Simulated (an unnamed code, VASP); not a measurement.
# SiC (Moissanite): VASP beside the unnamed code, part 2 of 2

Wanted: the spread between two codes on one cell, functional and k mesh. The structure shown comes from an earlier unnamed-code run, which isn't shown and may have moved the atoms alone.

VASP 6.6.1 and the unnamed code.

So far: The starting structure; the unnamed code: elastic constants, LDA.

**3. VASP: elastic constants, LDA**

Level of this step: LDA; plane waves and PAW (Si, C) (VASP).

The same cell, functional (in two slightly different forms), mesh and smearing now go to VASP, with its own data sets.

Lines of VASP's logs that name or quote its potential files are left out.

INCAR reads:

```
SYSTEM = SiC
PREC = Accurate
ENCUT = 600
EDIFF = 1E-08
NELM = 120
ISMEAR = 0
SIGMA = 0.02
LREAL = .FALSE.
ALGO = Normal
GGA = CA
NBANDS = 36
LORBIT = 11
LWAVE = .FALSE.
LCHARG = .FALSE.
ISIF = 3
IBRION = 6
NFREE = 2
POTIM = 0.015
NSW = 1
LASPH = .TRUE.
GGA_COMPAT = .FALSE.
EFERMI = MIDGAP
KPAR = 2
```

POSCAR reads:

```
SiC
1.0
    3.1240497711      0.0000000000      0.0000000000
   -1.5620248855      2.7055064644      0.0000000000
    0.0000000000      0.0000000000     15.3932080822
Si C
6 6
Direct
    0.0000000000      0.0000000000      0.9999387088
    0.0000000000      0.0000000000      0.4999387088
    0.3333333333      0.6666666667      0.1664762766
    0.6666666667      0.3333333333      0.6664762766
    0.6666666667      0.3333333333      0.3328766555
    0.3333333333      0.6666666667      0.8328766555
    0.3333333333      0.6666666667      0.0418062964
    0.6666666667      0.3333333333      0.5418062964
    0.6666666667      0.3333333333      0.2077824887
    0.3333333333      0.6666666667      0.7077824887
    0.0000000000      0.0000000000      0.3742195740
    0.0000000000      0.0000000000      0.8742195740
```

KPOINTS reads:

```
Automatic mesh
0
Gamma
9 9 2
0 0 0
```

PAW data sets: Si and C (LDA family, release 64).

The run is started by

```bash
> mpirun -np 2 vasp_std
```

Numbers of over 12 decimals in the logs are rounded to 6 here.

The log of the run:

```text
[banner, memory and clock lines left out]
running    2 mpi-ranks, on    1 nodes
 distrk:  each k-point on    1 cores,    2 groups
 distr:  one band on    1 cores,    1 groups

 POSCAR found type information on POSCAR SiC
 POSCAR found :  2 types and      12 ions
 LDA part: xc-table for (Slater(with rela. corr.)+CA(PZ))
 , standard interpolation
 POSCAR, INCAR and KPOINTS ok, starting setup
 FFT: planning ... GRIDC
 FFT: planning ... GRID_SOFT
 FFT: planning ... GRID
 WAVECAR not read
 entering main loop
       N       E                     dE             d eps       ncg     rms          rms(c)
DAV:   1     0.129886285315E+03    0.12989E+03   -0.23490E+04  1728   0.133E+03
DAV:   2    -0.975341053717E+02   -0.22742E+03   -0.21421E+03  2256   0.220E+02
DAV:   3    -0.110663035700E+03   -0.13129E+02   -0.13027E+02  2268   0.497E+01
DAV:   4    -0.110888398832E+03   -0.22536E+00   -0.22480E+00  2200   0.752E+00
DAV:   5    -0.110893668729E+03   -0.52699E-02   -0.52652E-02  2172   0.110E+00    0.210E+01
DAV:   6    -0.999227118456E+02    0.10971E+02   -0.34248E+01  2128   0.211E+01    0.951E+00
DAV:   7    -0.996452237413E+02    0.27749E+00   -0.29190E+00  2320   0.661E+00    0.387E+00
DAV:   8    -0.995418336471E+02    0.10339E+00   -0.18246E-01  2064   0.172E+00    0.141E+00
DAV:   9    -0.995228860918E+02    0.18948E-01   -0.29195E-02  2168   0.763E-01    0.177E-01
DAV:  10    -0.995230642301E+02   -0.17814E-03   -0.16772E-03  2092   0.182E-01    0.987E-02
DAV:  11    -0.995230823364E+02   -0.18106E-04   -0.92242E-05  2216   0.496E-02    0.242E-02
DAV:  12    -0.995230723953E+02    0.99410E-05   -0.23697E-05  2112   0.195E-02    0.135E-02
DAV:  13    -0.995230717008E+02    0.69450E-06   -0.28942E-06  2192   0.684E-03    0.289E-03
DAV:  14    -0.995230716897E+02    0.11149E-07   -0.18776E-07  2276   0.238E-03    0.178E-03
DAV:  15    -0.995230716916E+02   -0.19818E-08   -0.47551E-08  1984   0.931E-04
   1 F= -.99523072E+02 E0= -.99523072E+02  d E =0.000000E+00
[... from here on, the cycles between the ionic steps are left out ...]
   2 F= -.99328064E+02 E0= -.99328064E+02  d E =0.000000E+00
   3 F= -.99633315E+02 E0= -.99633315E+02  d E =0.000000E+00
  29 F= -.99521284E+02 E0= -.99521284E+02  d E =0.000000E+00
  30 F= -.99521092E+02 E0= -.99521092E+02  d E =0.000000E+00
  31 F= -.99521092E+02 E0= -.99521092E+02  d E =0.000000E+00
  32 F= -.99521599E+02 E0= -.99521599E+02  d E =0.000000E+00
  33 F= -.99519133E+02 E0= -.99519133E+02  d E =0.000000E+00
  34 F= -.99521132E+02 E0= -.99521132E+02  d E =0.000000E+00
  35 F= -.99521132E+02 E0= -.99521132E+02  d E =0.000000E+00
  36 F= -.99521578E+02 E0= -.99521578E+02  d E =0.000000E+00
 Finite differences progress:
  Degree of freedom:  18/ 18
  Displacement:        1/  2
  Total:              35/ 36
 bond charge predicted
       N       E                     dE             d eps       ncg     rms          rms(c)
DAV:   1    -0.995225467561E+02   -0.96919E-03   -0.20866E+00  1748   0.719E+00    0.384E-01
DAV:   2    -0.995198697737E+02    0.26770E-02   -0.18558E-02  2216   0.850E-01    0.145E-01
DAV:   3    -0.995192121015E+02    0.65767E-03   -0.29168E-03  2248   0.381E-01    0.608E-02
DAV:   4    -0.995192821140E+02   -0.70013E-04   -0.14565E-03  2152   0.177E-01    0.453E-02
DAV:   5    -0.995192734417E+02    0.86723E-05   -0.40017E-05  2224   0.335E-02    0.253E-02
DAV:   6    -0.995192701976E+02    0.32441E-05   -0.21931E-05  2176   0.215E-02    0.741E-03
DAV:   7    -0.995192693831E+02    0.81452E-06   -0.25536E-06  2328   0.878E-03    0.298E-03
DAV:   8    -0.995192693410E+02    0.42102E-07   -0.11058E-06  2060   0.430E-03    0.133E-03
DAV:   9    -0.995192693385E+02    0.25066E-08   -0.52602E-08  2264   0.144E-03
  37 F= -.99519269E+02 E0= -.99519269E+02  d E =0.000000E+00
 Finite differences progress:
  Degree of freedom:  18/ 18
  Displacement:        2/  2
  Total:              36/ 36
```

OUTCAR, selected parts (step 3):

```text
ion  position               nearest neighbor table
   1  0.000  0.000  1.000-   7 1.92   7 1.92   7 1.92  12 1.94   3 3.13   3 3.13   3 3.13   6 3.14
                             6 3.14   6 3.14
   2  0.000  0.000  0.500-   8 1.92   8 1.92   8 1.92  11 1.94   4 3.13   4 3.13   4 3.13   5 3.14
                             5 3.14   5 3.14
   3  0.333  0.667  0.166-   9 1.91   9 1.91   9 1.91   7 1.92   5 3.13   5 3.13   5 3.13   1 3.13
                             1 3.13   1 3.13
   4  0.667  0.333  0.666-  10 1.91  10 1.91  10 1.91   8 1.92   6 3.13   6 3.13   6 3.13   2 3.13
                             2 3.13   2 3.13
   5  0.667  0.333  0.333-  11 1.91  11 1.91  11 1.91   9 1.93   3 3.13   3 3.13   3 3.13   2 3.14
                             2 3.14   2 3.14
   6  0.333  0.667  0.833-  12 1.91  12 1.91  12 1.91  10 1.93   4 3.13   4 3.13   4 3.13   1 3.14
                             1 3.14   1 3.14
   7  0.333  0.667  0.042-   1 1.92   1 1.92   1 1.92   3 1.92
   8  0.667  0.333  0.542-   2 1.92   2 1.92   2 1.92   4 1.92
   9  0.667  0.333  0.208-   3 1.91   3 1.91   3 1.91   5 1.93
  10  0.333  0.667  0.708-   4 1.91   4 1.91   4 1.91   6 1.93
  11  0.000  0.000  0.374-   5 1.91   5 1.91   5 1.91   2 1.94
  12  0.000  0.000  0.874-   6 1.91   6 1.91   6 1.91   1 1.94

  LATTYP: Found a hexagonal cell.
 ALAT       =     3.1240497711
 C/A-ratio  =     4.9273248540

 Subroutine GETGRP returns: Found 12 space group operations
 (whereof  6 operations were pure point group operations)

The static configuration has the point symmetry C_3v.
 The point group associated with its full space group is C_6v.

 Found     24 irreducible k-points:

   k-points           NKPTS =     24   k-points in BZ     NKDIM =     24   number of bands    NBANDS=     36

   dimension x,y,z NGX =    28 NGY =   28 NGZ =  126
   dimension x,y,z NGXF=    56 NGYF=   56 NGZF=  252

   ENCUT  =  600.0 eV  44.10 Ry    6.64 a.u.   6.24  6.24 30.74*2*pi/ulx,y,z

   NELECT =      48.0000    total number of electrons

 k-points in reciprocal lattice and weights: Automatic mesh
   0.00000000  0.00000000  0.00000000       0.006
   0.11111111 -0.00000000  0.00000000       0.037
   0.22222222  0.00000000  0.00000000       0.037
   0.33333333  0.00000000  0.00000000       0.037
   0.44444444  0.00000000  0.00000000       0.037
   0.11111111  0.11111111  0.00000000       0.037
   0.22222222  0.11111111  0.00000000       0.074
   0.33333333  0.11111111  0.00000000       0.074
   0.44444444  0.11111111  0.00000000       0.037
[...]
0.33333333  0.22222222  0.50000000       0.074
   0.33333333  0.33333333  0.50000000       0.012

 average (electrostatic) potential at core
       1 -82.6063       2 -82.6671       3 -82.5236       4 -82.5813       5 -82.5334
       6 -82.5516       7 -49.7229       8 -49.7837       9 -49.6409      10 -49.7001
      11 -49.6902      12 -49.6762

 E-fermi :   8.6059

 k-point     1 :       0.0000    0.0000    0.0000
  band No.  band energies     occupation
    ...
     20       7.2678      2.00000
     21       7.2678      2.00000
     22       7.5484      2.00000
     23       7.5778      2.00000
     24       7.5778      2.00000
     25      12.3696      0.00000
     26      12.5404      0.00000
     27      12.9270      0.00000
     28      13.3623      0.00000
     29      13.4480      0.00000
    ...

 k-point     2 :       0.1111   -0.0000    0.0000
  band No.  band energies     occupation
    ...
     20       6.8394      2.00000
     21       7.0480      2.00000
     22       7.0737      2.00000
     23       7.4156      2.00000
     24       7.4780      2.00000
     25      12.6620      0.00000
     26      12.8993      0.00000
     27      13.0568      0.00000
     28      13.5579      0.00000
     29      13.6591      0.00000
    ...

 k-point     3 :       0.2222    0.0000    0.0000
  band No.  band energies     occupation
    ...
     20       5.9941      2.00000
     21       6.5792      2.00000
     22       6.6104      2.00000
     23       7.0209      2.00000
     24       7.1406      2.00000
     25      11.3970      0.00000
     26      11.6969      0.00000
     27      11.9765      0.00000
     28      12.6089      0.00000
     29      13.2047      0.00000
    ...

   2 f  =   25.973634 THz   163.197156 2PiTHz  866.387174 cm-1   107.418271 meV
             X         Y         Z           dx          dy          dz
      0.000000  0.000000 15.392265    -0.000000   -0.000000    0.231086
      0.000000  0.000000  7.695661    -0.000000    0.000000   -0.231086
     -0.000000  1.803671  2.562604    -0.000000   -0.000000   -0.051005
      1.562025  0.901835 10.259208     0.000000    0.000000    0.051005
      1.562025  0.901835  5.124040    -0.000000    0.000000   -0.289918
     -0.000000  1.803671 12.820644    -0.000000   -0.000000    0.289918
     -0.000000  1.803671  0.643533     0.000000    0.000000   -0.239832
      1.562025  0.901835  8.340137     0.000000   -0.000000    0.239832
      1.562025  0.901835  3.198439     0.000000    0.000000    0.294292
     -0.000000  1.803671 10.895043    -0.000000   -0.000000   -0.294292
      0.000000  0.000000  5.760440     0.000000   -0.000000    0.464562
      0.000000  0.000000 13.457044     0.000000    0.000000   -0.464562

   3 f  =   24.725535 THz   155.355118 2PiTHz  824.755068 cm-1   102.256550 meV
             X         Y         Z           dx          dy          dz
      0.000000  0.000000 15.392265    -0.000000    0.000000    0.172438
      0.000000  0.000000  7.695661     0.000000    0.000000    0.172438
     -0.000000  1.803671  2.562604    -0.000000   -0.000000    0.096221
      1.562025  0.901835 10.259208    -0.000000    0.000000    0.096221
      1.562025  0.901835  5.124040     0.000000    0.000000   -0.232668
     -0.000000  1.803671 12.820644    -0.000000    0.000000   -0.232668
     -0.000000  1.803671  0.643533     0.000000   -0.000000   -0.538324
      1.562025  0.901835  8.340137    -0.000000   -0.000000   -0.538324
      1.562025  0.901835  3.198439     0.000000    0.000000    0.228954
     -0.000000  1.803671 10.895043    -0.000000   -0.000000    0.228954
      0.000000  0.000000  5.760440    -0.000000   -0.000000    0.254283
      0.000000  0.000000 13.457044    -0.000000   -0.000000    0.254283

   4 f  =   24.443035 THz   153.580119 2PiTHz  815.331886 cm-1   101.088225 meV
             X         Y         Z           dx          dy          dz
      0.000000  0.000000 15.392265    -0.000000   -0.000000   -0.177625
      0.000000  0.000000  7.695661    -0.000000    0.000000   -0.177625
     -0.000000  1.803671  2.562604     0.000000    0.000000    0.251251
      1.562025  0.901835 10.259208     0.000000   -0.000000    0.251251
      1.562025  0.901835  5.124040    -0.000000    0.000000   -0.041803
     -0.000000  1.803671 12.820644    -0.000000   -0.000000   -0.041803
     -0.000000  1.803671  0.643533     0.000000   -0.000000    0.003673
      1.562025  0.901835  8.340137     0.000000    0.000000    0.003673
      1.562025  0.901835  3.198439    -0.000000   -0.000000   -0.474622
     -0.000000  1.803671 10.895043     0.000000    0.000000   -0.474622
      0.000000  0.000000  5.760440     0.000000   -0.000000    0.422250
      0.000000  0.000000 13.457044     0.000000   -0.000000    0.422250

   5 f  =   23.202295 THz   145.784317 2PiTHz  773.945241 cm-1    95.956937 meV
             X         Y         Z           dx          dy          dz
      0.000000  0.000000 15.392265    -0.000000    0.000000   -0.031792
      0.000000  0.000000  7.695661     0.000000    0.000000    0.031792
     -0.000000  1.803671  2.562604    -0.000000    0.000000    0.065303
      1.562025  0.901835 10.259208     0.000000    0.000000   -0.065303
      1.562025  0.901835  5.124040     0.000000    0.000000   -0.066033
     -0.000000  1.803671 12.820644    -0.000000    0.000000    0.066033
     -0.000000  1.803671  0.643533     0.000000   -0.000000    0.372371
      1.562025  0.901835  8.340137    -0.000000   -0.000000   -0.372371
      1.562025  0.901835  3.198439    -0.000000   -0.000000   -0.406684
     -0.000000  1.803671 10.895043    -0.000000   -0.000000    0.406684
      0.000000  0.000000  5.760440    -0.000000   -0.000000    0.431640
      0.000000  0.000000 13.457044     0.000000   -0.000000   -0.431640

   6 f  =   22.311768 THz   140.188975 2PiTHz  744.240480 cm-1    92.274018 meV
             X         Y         Z           dx          dy          dz
      0.000000  0.000000 15.392265    -0.202133   -0.073598   -0.000000
      0.000000  0.000000  7.695661    -0.202133   -0.073598    0.000000
     -0.000000  1.803671  2.562604    -0.222489   -0.081010   -0.000000
      1.562025  0.901835 10.259208    -0.222489   -0.081010   -0.000000
      1.562025  0.901835  5.124040    -0.204484   -0.074454    0.000000
     -0.000000  1.803671 12.820644    -0.204484   -0.074454   -0.000000
     -0.000000  1.803671  0.643533     0.312325    0.113720   -0.000000
      1.562025  0.901835  8.340137     0.312325    0.113720   -0.000000
      1.562025  0.901835  3.198439     0.344061    0.125276    0.000000
     -0.000000  1.803671 10.895043     0.344061    0.125276    0.000000
      0.000000  0.000000  5.760440     0.305571    0.111261    0.000000
      0.000000  0.000000 13.457044     0.305571    0.111261   -0.000000

   7 f  =   22.311768 THz   140.188975 2PiTHz  744.240480 cm-1    92.274018 meV
             X         Y         Z           dx          dy          dz
      0.000000  0.000000 15.392265     0.073598   -0.202133    0.000000
      0.000000  0.000000  7.695661     0.073598   -0.202133    0.000000
     -0.000000  1.803671  2.562604     0.081010   -0.222489    0.000000
      1.562025  0.901835 10.259208     0.081010   -0.222489   -0.000000
      1.562025  0.901835  5.124040     0.074454   -0.204484   -0.000000
     -0.000000  1.803671 12.820644     0.074454   -0.204484   -0.000000
     -0.000000  1.803671  0.643533    -0.113720    0.312325   -0.000000
      1.562025  0.901835  8.340137    -0.113720    0.312325   -0.000000
      1.562025  0.901835  3.198439    -0.125276    0.344061   -0.000000
     -0.000000  1.803671 10.895043    -0.125276    0.344061    0.000000
      0.000000  0.000000  5.760440    -0.111261    0.305571    0.000000
      0.000000  0.000000 13.457044    -0.111261    0.305571   -0.000000

   8 f  =   22.044428 THz   138.509228 2PiTHz  735.322980 cm-1    91.168389 meV
             X         Y         Z           dx          dy          dz
      0.000000  0.000000 15.392265    -0.051359   -0.018700   -0.000000
      0.000000  0.000000  7.695661     0.051359    0.018700   -0.000000
     -0.000000  1.803671  2.562604     0.266667    0.097093   -0.000000
      1.562025  0.901835 10.259208    -0.266667   -0.097093   -0.000000
      1.562025  0.901835  5.124040     0.227896    0.082976   -0.000000
     -0.000000  1.803671 12.820644    -0.227896   -0.082976   -0.000000
     -0.000000  1.803671  0.643533     0.025795    0.009392    0.000000
      1.562025  0.901835  8.340137    -0.025795   -0.009392    0.000000
      1.562025  0.901835  3.198439    -0.461158   -0.167907    0.000000
    [... 421 further lines ...]
      0.000000  0.000000  5.760440     0.000000    0.000000   -0.223457
      0.000000  0.000000 13.457044     0.000000    0.000000   -0.223457

 ELASTIC MODULI CONTR FROM IONIC RELAXATION (kBar)
 Direction    XX          YY          ZZ          XY          YZ          ZX
 --------------------------------------------------------------------------------
 XX        -261.5354    167.0030     81.2611     -0.0000     -0.0000      0.0000
 YY         167.0030   -261.5354     81.2611     -0.0000      0.0000     -0.0000
 ZZ          81.2611     81.2611   -142.4168      0.0000     -0.0000     -0.0000
 XY          -0.0000     -0.0000      0.0000   -214.2692      0.0000      0.0000
 YZ          -0.0000      0.0000     -0.0000      0.0000    -55.9823     -0.0000
 ZX           0.0000     -0.0000     -0.0000      0.0000     -0.0000    -55.9823
 --------------------------------------------------------------------------------

 TOTAL ELASTIC MODULI (kBar)
 Direction    XX          YY          ZZ          XY          YZ          ZX
 --------------------------------------------------------------------------------
 XX        4504.0573    828.7130    365.1425      0.0000     -0.0000      0.0000
 YY         828.7130   4504.0573    365.1425      0.0000      0.0000     -0.0000
 ZZ         365.1425    365.1425   4840.6860      0.0000     -0.0000     -0.0000
 XY           0.0000      0.0000      0.0000   1837.6722      0.0000      0.0000
 YZ          -0.0000      0.0000     -0.0000      0.0000   1552.6675      0.0000
 ZX           0.0000     -0.0000     -0.0000      0.0000      0.0000   1552.6675
 --------------------------------------------------------------------------------

 total charge
# of ion       s       p       d       tot
------------------------------------------
    1        0.709   0.943   0.000   1.652
    2        0.709   0.943   0.000   1.652
    3        0.710   0.950   0.000   1.660
    4        0.710   0.950   0.000   1.660
    5        0.710   0.947   0.000   1.657
    6        0.710   0.947   0.000   1.657
    7        0.822   1.668   0.000   2.489
    8        0.822   1.668   0.000   2.489
    9        0.822   1.669   0.000   2.490
   10        0.822   1.669   0.000   2.490
   11        0.822   1.667   0.000   2.488
   12        0.822   1.667   0.000   2.488
--------------------------------------------------
tot          9.188  15.686   0.000  24.874

[... 1 further part left out ...]
```

Levels, forces or a CONTCAR printed for this step are those of its last displaced cell, not of the structure at rest.

**4. Comparison**

Known differences besides the potentials themselves: the two LDA forms differ slightly; the cutoff is 120 eV in the unnamed code and 600 eV in VASP; VASP's log shows a relativistic correction to its local exchange, the unnamed code's none; VASP takes each elastic constant from one size of strain, the unnamed code from those that its log lists; the unnamed code's log warns that its cutoff lies below the recommended one. Total energies have different zeros and are not compared.

The two programs side by side:

```csv
quantity,unnamed code,VASP,difference
C11 (GPa),370.5,450.4,-17.74 %
C22 (GPa),370.5,450.4,-17.74 %
C33 (GPa),336.8,484.1,-30.42 %
C12 (GPa),41.0,82.9,-50.49 %
C13 (GPa),35.2,36.5,-3.60 %
C23 (GPa),35.2,36.5,-3.60 %
C44 (GPa),133.4,155.3,-14.10 %
C55 (GPa),133.4,155.3,-14.10 %
C66 (GPa),164.8,183.8,-10.35 %
```

**5. Summary of results**

```yaml
difference_in_c12_elastic_constants_lda: -50 %
```

In words: The difference in C12 is -50 % (elastic constants, LDA), beyond the 5 % picked in this series as the mark of a large difference. The unnamed code's own log doubts the convergence of its elastic constants, LDA run, which may account for the difference. How closely two codes agree says nothing of how well the functional describes the real material.

**Going back: elastic constants of a cell under stress**

The cell of VASP's elastic run in step 3 isn't at equilibrium: it stands at a pressure of -13.3 GPa. IBRION = 6 differentiates the stress times the volume, which gives the slope of stress against strain only at zero stress. Otherwise the constants that change the volume, C11 to C33, come out too low in a compressed cell and too high in a stretched one, each by about the size of the stress along its axis, and VASP doesn't warn of it.

The slopes can be measured directly. The cell is stretched and compressed by 1 % along x, y and z, the atoms are relaxed in each of the six cells, and the stresses are differenced. Six more cells at 0.5 % test the step. Changes to INCAR:

```diff
-ISIF = 3
+ISIF = 2
-IBRION = 6
+IBRION = 2
-NFREE = 2
-POTIM = 0.015
-NSW = 1
+NSW = 40
-KPAR = 2
+KPAR = 8
+EDIFFG = -0.002
```

KPAR shares the k points among the ranks. The first run was on 2 MPI ranks of Intel Xeon Platinum 8488C (Sapphire Rapids), shared host. The new runs used another build of VASP 6.6.1, on 8 MPI ranks of AMD EPYC (Zen 4) in a virtual machine, shared host. In GPa, with Cij and Cji averaged:

| constant | first run | from ±1 % | from ±0.5 % | unnamed code |
| --- | --- | --- | --- | --- |
| C11 | 450.4 | 437.9 | 437.8 | 370.5 |
| C12 | 82.9 | 70.2 | 70.2 | 41.0 |
| C13 | 36.5 | 23.3 | 23.2 | 28.0 |
| C33 | 484.1 | 472.0 | 472.5 | 336.8 |
| mean of the nine (Voigt bulk modulus) | 188.5 | 175.7 | 175.7 | 141.3 |

Halving the strain moves no constant by more than 0.5 GPa. On average the direct constants lie 12.8 GPa below the first ones, close to the 13.3 GPa expected from the pressure. The unnamed code's mean less VASP's goes from -47.2 to -34.3 GPa. The shear constants weren't repeated. Relaxing the cell to zero stress before an elastic run avoids the question.

[Lines on the potential files, build, host, timing and source positions are cut from VASP's logs without a mark.]

[Logs are printed without paths, hosts, clocks, repeated set-up lines and the standing remarks that a program may print on its own settings, such as how far it seeks lower states.]

[Hosts, paths, dates, database ids (printed as entryN), source tags and the programs' standing remarks are cut or masked in the printed files.]
